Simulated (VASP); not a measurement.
# C in VASP: phonons with PBEsol

Aim: the phonons of C with PBEsol.

Program: VASP 6.6.1. These are calculated values, not measurements. Logs are shortened: lines on timing, memory, paths and dates and some standing lists are left out, and cuts for length are marked.

## (1) The slab as given

The cell holds a slab with vacuum, 4 atoms: a = 2.461 Å, b = 2.461 Å, c = 21.372 Å, α = 90.00°, β = 90.00°, γ = 60.00°.

The slab is cut from a database's or a generator's crystal, which needn't be the stable form of the element.

## (2) Phonons, PBEsol

Contents of POSCAR:

```
C
1.0
    2.4609509622     -0.0000000000     -0.0000000000
    1.2304754811      2.1312460463     -0.0000000000
   -0.0000000000     -0.0000000000     21.3718067255
  C
     4
Direct
     0.0000000000000000    0.0000000000000000    0.4157176535568986
     0.6666666670000012    0.6666666670000012    0.4157280006411448
     0.6666666670000012    0.6666666670000012    0.5838548284320003
     0.3333333329999988    0.3333333329999988    0.5838657292699532
```

Contents of INCAR.step1:

```
PREC     = Accurate       # precision mode
ENCUT    = 600            # plane-wave cutoff, eV
EDIFF    = 1E-8           # SCF threshold, eV
ISMEAR   = 0              # smearing method
SIGMA    = 0.05           # smearing width, eV
LREAL    = False          # projectors in reciprocal space
LASPH    = True           # aspherical terms in the spheres
NELM     = 100            # most SCF steps
ALGO     = Normal         # electronic algorithm
ISIF     = 2              # what is computed and relaxed
LWAVE    = False          # write WAVECAR
LCHARG   = False          # write CHGCAR
LDIPOL   = True         
IDIPOL   = 3            
DIPOL    = 0.5 0.5 0.500
GGA      = PS             # functional
IBRION   = 2              # ionic algorithm
NSW      = 40             # ionic steps
EDIFFG   = -0.002         # ionic threshold
```

Contents of INCAR.step2:

```
PREC     = Accurate       # precision mode
ENCUT    = 600            # plane-wave cutoff, eV
EDIFF    = 1E-8           # SCF threshold, eV
ISMEAR   = 0              # smearing method
SIGMA    = 0.05           # smearing width, eV
LREAL    = False          # projectors in reciprocal space
LASPH    = True           # aspherical terms in the spheres
NELM     = 100            # most SCF steps
ALGO     = Normal         # electronic algorithm
ISIF     = 2              # what is computed and relaxed
LWAVE    = False          # write WAVECAR
LCHARG   = False          # write CHGCAR
LDIPOL   = True         
IDIPOL   = 3            
DIPOL    = 0.5 0.5 0.500
GGA      = PS             # functional
IBRION   = 8              # ionic algorithm
NSW      = 1              # ionic steps
```

Contents of KPOINTS:

```
Automatic mesh
0
Gamma
  18 18 1
```

Potentials or basis: VASP PAW PBE potentials, release 64 (C).

Launch:

```sh
> cat potpaw_PBE.64/C/POTCAR > POTCAR
> cp INCAR.step1 INCAR
> mpirun -np 1 vasp_std > vasp.out
> cp CONTCAR POSCAR
> cp INCAR.step2 INCAR
> mpirun -np 1 vasp_std > vasp.out
```

OUTCAR:

```text
PREC = Accurate
   ENCUT = 600
   EDIFF = 1E-8
   ISMEAR = 0
   LREAL = False
   LASPH = True
   NELM = 100
   ISIF = 2
   GGA = PS
   IBRION = 8
   NSW = 1

 ion  position               nearest neighbor table
   1  0.000  0.000  0.416-   2 1.42   2 1.42   2 1.42
   2  0.667  0.667  0.416-   1 1.42   1 1.42   1 1.42
   3  0.667  0.667  0.584-   4 1.42   4 1.42   4 1.42
   4  0.333  0.333  0.584-   3 1.42   3 1.42   3 1.42

  LATTYP: Found a hexagonal cell.
 ALAT       =     2.4609509584
 C/A-ratio  =     8.6843692081

  Lattice vectors:

 A1 = (  -1.2304754811,  -2.1312460463,   0.0000000000)
 A2 = (   2.4609509622,   0.0000000000,   0.0000000000)
 A3 = (   0.0000000000,   0.0000000000,  21.3718067255)

Analysis of symmetry for initial positions (statically):
=====================================================================
 Subroutine PRICEL returns:
 Original cell was already a primitive cell.

 Routine SETGRP: Setting up the symmetry group for a
 hexagonal supercell.

 Subroutine GETGRP returns: Found 12 space group operations
 (whereof  6 operations were pure point group operations)
 out of a pool of 24 trial point group operations.

The static configuration has the point symmetry C_3v.
 The point group associated with its full space group is D_3d.

Analysis of symmetry for dynamics (positions and initial velocities):
=====================================================================
 Subroutine PRICEL returns:
 Original cell was already a primitive cell.

 Routine SETGRP: Setting up the symmetry group for a
 hexagonal supercell.

 Subroutine GETGRP returns: Found 12 space group operations
 (whereof  6 operations were pure point group operations)
 out of a pool of 24 trial point group operations.

The dynamic configuration has the point symmetry C_3v.
 The point group associated with its full space group is D_3d.

 Subroutine INISYM returns: Found 12 space group operations
 (whereof  6 operations are pure point group operations),
 and found     1 'primitive' translations

----------------------------------------------------------------------------------------

                                     Primitive cell

  volume of cell :     112.0928

  direct lattice vectors                    reciprocal lattice vectors
     2.460950962  0.000000000  0.000000000     0.406346983 -0.234604541  0.000000000
     1.230475481  2.131246046  0.000000000     0.000000000  0.469209082  0.000000000
     0.000000000  0.000000000 21.371806726     0.000000000  0.000000000  0.046790616

  length of vectors
     2.460950962  2.460950958 21.371806726     0.469209081  0.469209082  0.046790616

  position of ions in fractional coordinates (direct lattice)
     0.000000000  0.000000000  0.415713104
     0.666666667  0.666666667  0.415728053
     0.666666667  0.666666667  0.583854776
     0.333333333  0.333333333  0.583870279

  ion indices of the primitive-cell ions
   primitive index   ion index
                 1           1
                 2           2
                 3           3
                 4           4

----------------------------------------------------------------------------------------

[... 480 lines left out ...]
      3     -13.7283      2.00000
      4     -13.6821      2.00000
      5      -8.7513      2.00000
      6      -8.7310      2.00000
      7      -4.2565      2.00000
      8      -3.8522      2.00000
      9       0.4838      0.00000
     10       0.7820      0.00000
     11       7.1129      0.00000
     12       7.2494      0.00000

 [... further k-points ...]

------------------------ aborting loop because EDIFF is reached ----------------------------------------

 vacuum level on the upper side and lower side of the slab       (xc-potential included)        -0.054        -0.056

  FORCE on cell =-STRESS in cart. coord.  units (eV):
  Direction    XX          YY          ZZ          XY          YZ          ZX
  --------------------------------------------------------------------------------------
  -------------------------------------------------------------------------------------
  Total       -0.1165505     -0.1165505     -0.0649724      0.0000000     -0.0000000     -0.0000000
  in kB       -1.6658930     -1.6658930     -0.9286701      0.0000000     -0.0000000     -0.0000000
  external PRESSURE =      -1.4201520 kB  Pullay stress =       0.0000000 kB

 VOLUME and BASIS-vectors are now :
 -----------------------------------------------------------------------------
  energy-cutoff  :      600.00
  volume of cell :      112.09
      direct lattice vectors                 reciprocal lattice vectors
     2.460950962  0.000000000  0.000000000     0.406346983 -0.234604541  0.000000000
     1.230475481  2.131246046  0.000000000     0.000000000  0.469209082  0.000000000
     0.000000000  0.000000000 21.371806726     0.000000000  0.000000000  0.046790616

 POSITION                                       TOTAL-FORCE (eV/Angst)
 -----------------------------------------------------------------------------------
      0.00000      0.00000      8.88454         0.000000     -0.000000     -0.000354
      2.46095      1.42083      8.88486         0.000000      0.000000     -0.001628
      2.46095      1.42083     12.47803        -0.000000     -0.000000      0.001628
      1.23048      0.71042     12.47836        -0.000000      0.000000      0.000354
 -----------------------------------------------------------------------------------
    total drift:                               -0.000002     -0.000001      0.010565

  FREE ENERGIE OF THE ION-ELECTRON SYSTEM (eV)
  ---------------------------------------------------
  free  energy   TOTEN  =       -38.5819610519 eV

  energy  without entropy=      -38.5816128085  energy(sigma->0) =      -38.58178693

[... ionic steps 2 to 3 ...]

--------------------------------------- Ionic step        4  -------------------------------------------

------------------------ aborting loop because EDIFF is reached ----------------------------------------
[... 11 lines left out ...]
[... ionic steps 8 to 8 ...]

--------------------------------------- Ionic step        9  -------------------------------------------

 Free energy of the ion-electron system (eV)
  ---------------------------------------------------
  ---------------------------------------------------
  free energy    TOTEN  =        -0.14195770 eV

  energy without entropy =       -0.14195774

------------------------ aborting loop because EDIFF is reached ----------------------------------------

 INTERNAL STRAIN TENSOR  FOR ION    2  DIRECTION 3   (eV/Angst):
 -----------------------------------------------------------------------------
     0.00789  0.00000  0.00000
     0.00000  0.00789  0.00000
    -0.00000  0.00000  0.12173

 INTERNAL STRAIN TENSOR FOR ION    4 for displacements in x,y,z  (eV/Angst):
          X           Y           Z          XY          YZ          ZX
  --------------------------------------------------------------------------------
  x    -0.00000     0.00000     0.00000    11.14470     0.00000    -0.01861
  y    11.14470   -11.14470     0.00000     0.00000    -0.01692    -0.00000
  z     0.01103     0.01103    -0.22756     0.00000     0.00000     0.00000

 SECOND DERIVATIVES (NOT SYMMETRIZED)
 ------------------------------------
               1X          1Y          1Z          2X          2Y          2Z          3X          3Y          3Z          4X          4Y          4Z
  1X   -53.620183    0.000000    0.000000   53.604661   -0.000000    0.000000    0.019498   -0.000000    0.000000   -0.003976   -0.000000    0.000000
  1Y     0.000000  -53.620183   -0.000000    0.000000   53.604661    0.000000   -0.000000    0.019498   -0.000000    0.000000   -0.003976    0.000000
  1Z     0.000000    0.000000  -16.887478    0.000000    0.000000   16.828667    0.000000    0.000000    0.049411    0.000000   -0.000000    0.009400
  2X    53.610722    0.000000    0.000000  -53.606029    0.000000    0.000000   -0.009788    0.000000    0.000000    0.005095    0.000000    0.000000
  2Y    -0.000000   53.610722    0.000000    0.000000  -53.606029   -0.000000    0.000000   -0.009788    0.000000    0.000000    0.005095   -0.000000
  2Z     0.000000    0.000000   16.812996   -0.000000    0.000000  -16.845060    0.000000    0.000000   -0.000282    0.000000   -0.000000    0.032346
  3X     0.005095    0.000000    0.000000   -0.009788    0.000000    0.000000  -53.606029    0.000000    0.000000   53.610722    0.000000    0.000000
  3Y     0.000000    0.005095   -0.000000    0.000000   -0.009788    0.000000    0.000000  -53.606029   -0.000000   -0.000000   53.610722    0.000000
  3Z     0.000000   -0.000000    0.032346    0.000000    0.000000   -0.000282   -0.000000    0.000000  -16.845060    0.000000    0.000000   16.812996
  4X    -0.003976   -0.000000    0.000000    0.019498   -0.000000    0.000000   53.604661   -0.000000    0.000000  -53.620183    0.000000    0.000000
  4Y     0.000000   -0.003976    0.000000   -0.000000    0.019498   -0.000000    0.000000   53.604661    0.000000    0.000000  -53.620183   -0.000000
  4Z     0.000000   -0.000000    0.009400    0.000000    0.000000    0.049411    0.000000    0.000000   16.828667    0.000000    0.000000  -16.887478

 Eigenvectors and eigenvalues of the dynamical matrix
 ----------------------------------------------------

   1 f  =   46.713187 THz   293.507610 2PiTHz 1558.184192 cm-1   193.190131 meV
             X         Y         Z           dx          dy          dz
      0.000000  0.000000  8.884540    -0.500019    0.000000   -0.000000
      2.460951  1.420831  8.884860     0.499981   -0.000000    0.000000
      2.460951  1.420831 12.478031     0.499981   -0.000000   -0.000000
      1.230475  0.710415 12.478363    -0.500019    0.000000   -0.000000
[... 71 lines left out ...]
  12 f/i=    0.012715 THz     0.079888 2PiTHz    0.424112 cm-1     0.052583 meV
             X         Y         Z           dx          dy          dz
      0.000000  0.000000  8.884540     0.000000    0.000000   -0.499757
      2.460951  1.420831  8.884860     0.000000    0.000000   -0.500243
      2.460951  1.420831 12.478031     0.000000    0.000000   -0.500243
      1.230475  0.710415 12.478363     0.000000    0.000000   -0.499757

--------------------------------------------------------------------------------------------------------

 ELASTIC MODULI CONTR FROM IONIC RELAXATION (kBar)
 Direction    XX          YY          ZZ          XY          YZ          ZX
 --------------------------------------------------------------------------------
 XX         -67.5493     67.5459      0.1722      0.0000      1.4021     -0.0000
 YY          67.5459    -67.5493      0.1722     -0.0000     -1.4021      0.0000
 ZZ           0.1722      0.1722    -19.1888     -0.0000     -0.0000      0.0000
 XY           0.0000     -0.0000     -0.0000    -67.5476     -0.0000      1.5844
 YZ           1.4021     -1.4021     -0.0000     -0.0000     -1.2783      0.0000
 ZX          -0.0000      0.0000      0.0000      1.5844      0.0000     -1.6391
 --------------------------------------------------------------------------------

 vacuum level on the upper side and lower side of the slab         2.775         2.773
```

Run time: 26 min. Hardware: 1 thread of Intel Xeon Platinum 8259CL at 2.50GHz (Skylake/Cascade Lake), shared host; peak memory 0.67 GiB.

What came out:

```yaml
Highest_phonon_frequency_at_Γ: 1558 cm⁻¹
```

Phonon frequencies in cm⁻¹ (negative: imaginary):
| q point | frequencies |
| --- | --- |
| (0.000, 0.000, 0.000) | 0 0 0 16 16 45 873 874 1558 1558 1558 1558 |

Caveat: the PAW data sets were made with another functional, which shifts forces and pressure a little.

A closer look at the VASP input:

A setting needs another look in the VASP run above. The input combines linear response with the dipole correction (LDIPOL). VASP 6.6.1 accepts that, but its response along the slab's normal is then wrong, which can show as a false mode. The response step should run without the correction, or use finite differences.

The run was repeated with LDIPOL, IDIPOL and DIPOL removed from the response step, and nothing else changed.

|  | first run | second run |
| --- | --- | --- |
| lowest mode of the calculated cell (cm⁻¹) | 0 | 0 |
| highest mode of the calculated cell (cm⁻¹) | 1558 | 1558 |

Here the values hardly move, which could only be known by checking.

Both runs used VASP 6.6.1, the later one in a build with local bug fixes that don't change this comparison. The second took 19 min on one core of an Intel Xeon Platinum 8259CL, on a shared host.
